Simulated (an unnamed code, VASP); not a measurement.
# Cross-check of WS2 between VASP and the unnamed code, part 3 of 3

Wanted: the spread between two codes on one cell, functional and k mesh. The cell is taken from a series of runs on this material, whose earlier steps may have relaxed, scaled, displaced or heated it; both programs get it as it stands.

VASP 6.6.1 and the unnamed code.

So far: Set-up; the unnamed code: zone-centre phonons, PBEsol, pair 1; VASP: zone-centre phonons, PBEsol, pair 1; Side by side.

## 5. VASP: zone-centre phonons, PBEsol, pair 2

Level of this step: PBEsol, no spin polarisation; plane waves and PAW (W, S) (VASP).

Second derivatives magnify differences that forces hide, and they need a tight electronic threshold.

Contents of INCAR:

```
SYSTEM = WS2
PREC = Accurate
ENCUT = 600
EDIFF = 1E-08
NELM = 120
ISMEAR = 1
SIGMA = 0.2
LREAL = .FALSE.
ALGO = Normal
GGA = PS
NBANDS = 15
LASPH = .TRUE.
LORBIT = 11
LWAVE = .FALSE.
LCHARG = .FALSE.
ISIF = 2
LDIPOL = .TRUE.
IDIPOL = 3
DIPOL = 0.5 0.5 0.339
LVHAR = .TRUE.
IBRION = 8
GGA_COMPAT = .FALSE.
NELMDL = -8
KPAR = 2
```

Contents of POSCAR:

```
WS2
1.0
    3.1443413190      0.0000000000      0.0000000000
   -1.5721706595      2.8320026389      0.0000000000
    0.0000000000      0.0000000000     29.5040000000
W S
1 2
Direct
    0.0000000000      0.0000000000      0.3389370933
    0.3285205733      0.6570411466      0.3916463449
    0.6714794267      0.3429588534      0.2862278417
```

Contents of KPOINTS:

```
Automatic mesh
0
Gamma
15 15 1
0 0 0
```

The projector-augmented-wave data sets are W and S (PBE family, release 64).

Run with:

```sh
$ mpirun -np 2 vasp_std
```

Numbers of over 12 decimals in the logs are rounded to 6 here.

Log:

```text
[banner, memory and clock lines left out]
running    2 mpi-ranks, on    1 nodes
[...]
[... a notice as in an earlier step ...]

 LDA part: xc-table for (Slater+PW92), standard interpolation
 POSCAR, INCAR and KPOINTS ok, starting setup
[...]
entering main loop
       N       E                     dE             d eps       ncg     rms          rms(c)
DAV:   1     0.143025629528E+03    0.14303E+03   -0.61142E+03  1920   0.945E+02
DAV:   2    -0.661694813122E+01   -0.14964E+03   -0.14081E+03  3399   0.167E+02
DAV:   3    -0.254427013422E+02   -0.18826E+02   -0.18642E+02  2711   0.734E+01
DAV:   4    -0.258452938088E+02   -0.40259E+00   -0.40119E+00  2603   0.135E+01
[...]
DAV:  29    -0.243500321666E+02   -0.19517E-07    0.76578E-10  1856   0.498E-05    0.472E-05
DAV:  30    -0.243500321845E+02   -0.17932E-07    0.75203E-10  1667   0.517E-05    0.173E-05
DAV:  31    -0.243500321880E+02   -0.34538E-08    0.84343E-10  1765   0.304E-05
   1 F= -.24350032E+02 E0= -.24350449E+02  d E =0.125020E-02
[...]
RMM:  13    -0.948228928913E-01    0.44518E-07    0.85160E-09  3468   0.353E-05    0.106E-05
RMM:  14    -0.948228543609E-01    0.38530E-07    0.39781E-10  3686   0.216E-05    0.120E-05
RMM:  15    -0.948228629347E-01   -0.85738E-08   -0.42935E-08  3625   0.188E-05    0.527E-06
 first order change of Fermi-energy   0.30663E-01
 force on displaced ion       2 direction 2 :  -0.000  -6.476   0.284
 Linear response progress:
  Degree of freedom:   6/  6
       N       E                     dE             d eps       ncg     rms          rms(c)
RMM:   1    -0.204323677391E+00   -0.20432E+00   -0.23941E-01  5566   0.251E+00
RMM:   2    -0.152309978398E+00    0.52014E-01   -0.20756E-02  3321   0.837E-01    0.389E-01
RMM:   3    -0.147401296859E+00    0.49087E-02   -0.16053E-02  3459   0.460E-01    0.286E-01
RMM:   4    -0.146392056111E+00    0.10092E-02   -0.12845E-03  3123   0.178E-01    0.160E-01
[...]
RMM:  23    -0.147063081104E+00   -0.93407E-07   -0.89123E-08  3039   0.998E-06    0.101E-06
RMM:  24    -0.147063107625E+00   -0.26521E-07   -0.91943E-08  2752   0.932E-06    0.333E-07
RMM:  25    -0.147063115680E+00   -0.80548E-08   -0.88102E-08  2616   0.897E-06    0.125E-07
 first order change of Fermi-energy  -0.24895E+00
 force on displaced ion       2 direction 3 :  -0.000   0.254 -16.614
 Linear response finished
```

From OUTCAR (step 5):

```text
  Total       -0.0228520     -2.2341005     -0.0781185      0.0000000      0.0080588      0.0000000
  in kB       -0.1393574    -13.6241388     -0.4763874      0.0000000      0.0491449      0.0000000
  external PRESSURE =      -4.7466279 kB  Pullay stress =       0.0000000 kB

 POSITION                                       TOTAL-FORCE (eV/Angst)
 -----------------------------------------------------------------------------------
      0.00000      0.00000     10.00000         0.000000      0.000000      0.000000
     -0.00000      1.86074     11.55513        -0.000000      0.002506     -0.022531
      1.57217      0.97126      8.44487         0.000000     -0.002506      0.022531
 -----------------------------------------------------------------------------------
    total drift:                               -0.000000     -0.000001      0.000021

[... 1 part as in an earlier step ...]

[... 1 further part left out ...]
```

## 6. The unnamed code: zone-centre phonons, PBEsol, pair 2

The same cell, functional, mesh and smearing now go to the unnamed code, which takes its cutoff from its data sets.

The cell is taken from a series of runs on this material, whose earlier steps may have relaxed, scaled, displaced or heated it; both programs get it as it stands.

Contents of input.yaml:

```yaml
crystal:
  lattice:
    - [3.144341319, 0.0, 0.0]
    - [-1.5721706595, 2.8320026389, 0.0]
    - [0.0, 0.0, 29.504]
  atoms:
    - { symbol: W, position: [0.0, 0.0, 0.3389370933] }
    - { symbol: S, position: [0.3285205733, 0.6570411466, 0.3916463449] }
    - { symbol: S, position: [0.6714794267, 0.3429588534, 0.2862278417] }
  periodic: [true, true, false]
kpoints:
  mp_grid: { grid: [15, 15, 1] }
hamiltonian:
  xc: pbesol
  pseudopotentials: { kind: paw, paw: { folder: soft_1 }, xc_functional: pbe }
scf:
  occupations: { method: methfessel_paxton, width: 0.2 }
output:
  eigenvalues: true
phonons:
  method: dfpt
```

Run with:

```sh
$ dft run input.yaml --threads 4 --pin off --max-ram 16384MiB --backend cpu --events-out ev --progress --plain --runs-dir out
```

Log:

```text
[...]
Crystal: 3 atoms, lattice volume = 262.727 Å³
Basis set: ecut = 420 eV, 5179 PW (Γ), exchange–correlation on 48×48×400 points (8 copies of the dense FFT grid, shifted against one another)
Bands: 17, of which v1, the nominal top of the filled ones, is band 13 counted from 1 (12 counted from 0)
Symmetry: 4 space group operations
[...]
k-point 2: bands = [... 9 lower, -7.8894, -7.4733, -6.5066, -6.0538, -4.6873, -4.3592, -2.1803, -1.4573]
  k-point 63: bands = [... 9 lower, -9.4826, -9.1607, -8.0711, -5.2618, -4.6535, -2.5588, -2.4751, -0.2478]
[...]
ASR residual: 3.532e-5 → 0.000e0 eV/Å²; symmetrization residual: 1.347e-5 eV/Å²
[...]
ASR residual per site (eV/Å²): 3.53e-5 3.88e-6 9.73e-6
  Γ frequencies (cm⁻¹): 0.00 0.00 0.00 207.34 241.62 271.53 274.71 369.72 379.61
[...]
[key lines of the parts left out:]
SCF converged after 11 iterations
Free energy (F): -12029.116434 eV
Fermi energy:    -4.887051 eV
```

Wall time 82 s (4 threads of Arm Neoverse V1, shared host); peak memory 1.3 GiB.

## 7. Differences

What differs besides the data sets and the points named for the pairs above, as far as they apply: the data sets hold 26 valence electrons in the unnamed code (on its PAW soft_1 files) and 18 in VASP. Total energies have different zeros and are not compared.

Both answers:

```tsv
quantity	unnamed code	VASP	difference
frequency 9 of the sorted lists (cm⁻¹)	379.6	417.8	-38.2
```

That frequency is where the two lists differ most. Here are all the zone-centre modes by rising frequency (cm⁻¹; imaginary ones negative). Three are rigid translations and should lie at zero:

```tsv
program	modes
unnamed code	0.0, 0.0, 0.0, 207.3, 241.6, 271.5, 274.7, 369.7, 379.6
VASP	-35.7, 0.0, 0.0, 216.9, 242.4, 273.4, 277.9, 374.8, 417.8
```

Not compared: the zone-centre modes one by one (VASP has an acoustic mode far from zero). Where the cell holds vacuum, a pressure given here is an average over it and none of the material.

## 8. Results

```yaml
difference_in_frequency_9_of_the_sorted_lists_zone_centre_phonons_pbesol_pair_1: -38 cm⁻¹
difference_in_frequency_9_of_the_sorted_lists_zone_centre_phonons_pbesol_pair_2: -38 cm⁻¹
```

**Reading.** The difference in frequency 9 of the sorted lists is -38 cm⁻¹ (zone-centre phonons, PBEsol, pair 1). The data sets hold unlike numbers of valence electrons (26 in the unnamed code and 18 in VASP), so part of the differences may come from the potentials. What causes the difference of the zone-centre phonons, PBEsol, pair 1 pair stays open here. What causes the difference of the zone-centre phonons, PBEsol, pair 2 pair stays open here. Such differences can come from data sets, numerical settings and the points named under the comparisons, not from the functional's error against experiment.

## Correction: the dipole correction in a response run

Step 3, named below, is in an earlier part.

The input of VASP's phonon run in step 5 combines linear response (IBRION = 8) with the dipole correction (LDIPOL). VASP doesn't warn of that, but in this version the combination can spoil the modes that move atoms along the normal. The modes show it: a free slab can be moved in any direction at no cost, so three of them must be zero, yet only two lie within 10 cm⁻¹ of zero.

The rerun leaves the dipole correction out. Changes to INCAR:

```diff
-LDIPOL = .TRUE.
-IDIPOL = 3
-DIPOL = 0.5 0.5 0.339
-LVHAR = .TRUE.
-KPAR = 2
+KPAR = 8
```

KPAR shares the k points among the ranks. Before and after:

| run | LDIPOL |
| --- | --- |
| first run | on |
| rerun | off |
| finite displacements | on |

The modes in cm⁻¹, with imaginary ones negative and each column sorted, so that a row need not be the same vibration throughout:

| no. | first run | rerun | finite displacements | unnamed code, unchanged |
| --- | --- | --- | --- | --- |
| 1 | -35.7 | -0.2 | -0.1 | 0.0 |
| 2 | 0.0 | 0.0 | 0.0 | 0.0 |
| 3 | 0.0 | 0.0 | 0.0 | 0.0 |
| 4 | 216.9 | 216.7 | 207.9 | 207.3 |
| 5 | 242.4 | 242.4 | 242.1 | 241.6 |
| 6 | 273.4 | 273.4 | 273.4 | 271.5 |
| 7 | 277.9 | 277.9 | 276.4 | 274.7 |
| 8 | 374.8 | 374.3 | 374.1 | 369.7 |
| 9 | 417.8 | 381.7 | 381.5 | 379.6 |

Finite displacements (IBRION = 6) are an independent check, and do work with the dipole correction. Row by row, the rerun and that check differ most at no. 4 (216.7 against 207.9 cm⁻¹). Where the two methods differ, the frequency stays in doubt. The first run was on 2 MPI ranks of Intel Xeon Platinum 8488C (Sapphire Rapids), shared host. The new runs used another build of VASP 6.6.1, on 8 MPI ranks of AMD EPYC (Zen 3) in a virtual machine, shared host.

Other runs of this study shared this setting, and were rerun too (modes are numbered from the lowest):

| run | quantity | first | rerun |
| --- | --- | --- | --- |
| PBEsol phonon run, first cell vector 3.270 Å (step 3) | mode 1 (cm⁻¹) | -35.7 | -0.2 |
|  | mode 9 (cm⁻¹) | 417.9 | 381.8 |

Row by row, the first run and the rerun differ most at no. 1 (-35.7 against -0.2 cm⁻¹) and no. 9 (417.8 against 381.7 cm⁻¹). Row by row, the rerun and the unnamed code differ most at no. 4 (216.7 against 207.3 cm⁻¹). These values supersede the first ones. Other numbers and conclusions above still rest on the first settings, and may be off too.

[Lines on the potential files, build, host, timing and source positions are cut from VASP's logs without a mark.]

[Logs are printed without paths, hosts, clocks, repeated set-up lines and the standing remarks that a program may print on its own settings, such as how far it seeks lower states.]

[Hosts, paths, dates, database ids (printed as entryN), source tags and the programs' standing remarks are cut or masked in the printed files.]

[VASP runs that did not converge can be left out without a line of their own.]
